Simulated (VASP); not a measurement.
# Si3Ge2: relaxation of cell and atoms with PBE

Si3Ge2:

```
Si Ge
1.0
     2.74557    0.00000    0.00000
    -1.37278    2.37773    0.00000
     0.00000    0.00000   12.89124
Si Ge
3 2
Cartesian
  0.0000 0.0000 10.3130
  0.0000 0.0000 0.0000
  0.0000 0.0000 2.5782
  0.0000 0.0000 5.1565
  0.0000 0.0000 7.7347
```

```yaml
Program: VASP 6.6.1
Task: relaxation of cell and atoms
Functional: PBE
Potentials_or_basis: VASP PAW PBE potentials, release 64 (Si, Ge_d)
Cutoff: 600 eV
k_mesh: 6 × 6 × 2
Occupations: gaussian, width 0.1 eV
Spin: no spin polarisation
Dipole_correction: no
Further_INCAR_settings: ALGO = Normal; EDIFF = 1e-06; IBRION = 2; EDIFFG = -0.04; NSW = 90; ISIF = 3
```

```
Relaxed volume                        : 17.29 Å³/atom
Relaxed cell                          : a = 2.715 Å, b = 2.715 Å, c = 13.543 Å, α = 90.00°, β = 90.00°, γ = 120.00°
Space group after relaxing (to 0.1 Å) : P6/mmm (No. 191)
Energy gained by relaxing             : 35.2 meV/atom
Ionic steps                           : 16
Pressure after relaxing               : -0.1 GPa
Largest force after relaxing          : 0.009 eV/Å
```

Forces on the atoms (eV/Å):
```
Si   0.000  0.000  0.009
Si   0.000  0.000  0.000
Si   0.000  0.000 -0.009
Ge   0.000  0.000 -0.009
Ge   0.000  0.000  0.009
```

Stress tensor (GPa, compression positive):
```
 0.05  0.00  0.00
 0.00  0.05  0.00
 0.00  0.00 -0.35
```

The path:
```csv
step,energy change (eV),largest force (eV/Å),pressure (GPa),volume (Å³)
1,0.0000,0.5349,3.02,84.16
2,-0.1538,0.1811,-1.41,87.98
3,-0.1538,0.1885,-1.27,87.74
4,-0.1541,0.1850,-1.31,87.85
5,-0.1647,0.1477,0.12,86.28
6,-0.1648,0.1493,0.12,86.35
7,-0.1705,0.1070,0.45,85.91
8,-0.1707,0.0950,0.56,85.79
9,-0.1739,0.0462,0.09,86.34
10,-0.1768,0.0559,1.52,86.65
11,-0.1738,0.0032,-0.53,87.27
12,-0.1744,0.0039,-0.67,87.15
13,-0.1751,0.0216,-0.46,86.90
14,-0.1752,0.0300,-0.37,86.77
15,-0.1752,0.0342,-0.31,86.71
16,-0.1758,0.0093,-0.08,86.45
```

Final structure:
```
Si Ge
1.0
     2.71499    0.00000    0.00000
    -1.35749    2.35125    0.00000
     0.00000    0.00000   13.54302
Si Ge
3 2
Direct
  0.00000 0.00000 0.80486
  0.00000 0.00000 0.00000
  0.00000 0.00000 0.19514
  0.00000 0.00000 0.39521
  0.00000 0.00000 0.60479
```

Levels at points of the mesh, in eV from the Fermi level:
```csv
k point,band 18,band 19,band 20,band 21,band 22,band 23
"(0.00, 0.00, 0.00)",-0.60,-0.43,5.13,7.20,9.29,9.29
"(0.50, 0.00, 0.00)",-4.26,-4.08,-3.82,-0.66,-0.25,2.53
"(0.00, 0.00, 0.50)",-3.25,2.27,2.90,9.23,9.32,9.32
"(0.50, 0.00, 0.50)",-4.77,-3.49,-3.48,-1.89,1.78,1.90
```

It took 18 min on 1 thread of Intel Xeon 8259CL (shared host), peak memory 0.26 GiB.

Caveat: the k points lie up to 0.45 Å⁻¹ apart in the final cell; the highest band isn't always empty, so the run may have too few bands.

A second look at the settings:

There is a warning in the output of the VASP run above:

```
Your highest band is occupied at some k-points! Unless you are
performing a calculation for an insulator or semiconductor, without
unoccupied bands, you have included TOO FEW BANDS!! Please increase
the parameter NBANDS in file INCAR to ensure that the highest band
is unoccupied at all k-points. It is always recommended to include
a few unoccupied bands to accelerate the convergence of
molecular-dynamics runs (even for insulators or semiconductors),
since the presence of unoccupied bands improves wavefunction
prediction and helps to suppress 'band-crossings'.
```

With 24 bands the highest one wasn't always empty. A run without an empty band can't tell whether further states should be occupied, and if they should, its results are off.

The run was repeated with this line in the INCAR, and nothing else changed:

```
NBANDS = 34
```

The warning no longer appears.

|  | first run | second run |
| --- | --- | --- |
| energy per atom, σ → 0 (eV) | -4.6903 | -4.7294 |
| relaxed volume per atom (Å³) | 17.29 | 17.15 |
| relaxed length of the first cell vector (Å) | 2.715 | 2.714 |
| relaxed length of the third cell vector (Å) | 13.543 | 13.439 |

With the change the energy per atom falls by 0.0391 eV. As far as this setting goes, the second run's values are the better ones. But the second run ends far from its input cell, whose plane waves it kept, so it should be relaxed again from there. The other settings and the input cell are as before, and weren't tested.

Both runs used VASP 6.6.1, the later one in a build with local bug fixes that don't change this comparison. The second took 136 s on one core of an Intel Xeon 6975P-C, on a shared host.

The run was launched with:

```sh
cat potpaw_PBE.64/Si/POTCAR potpaw_PBE.64/Ge_d/POTCAR > POTCAR
mpirun -np 1 vasp_std > vasp.out
```
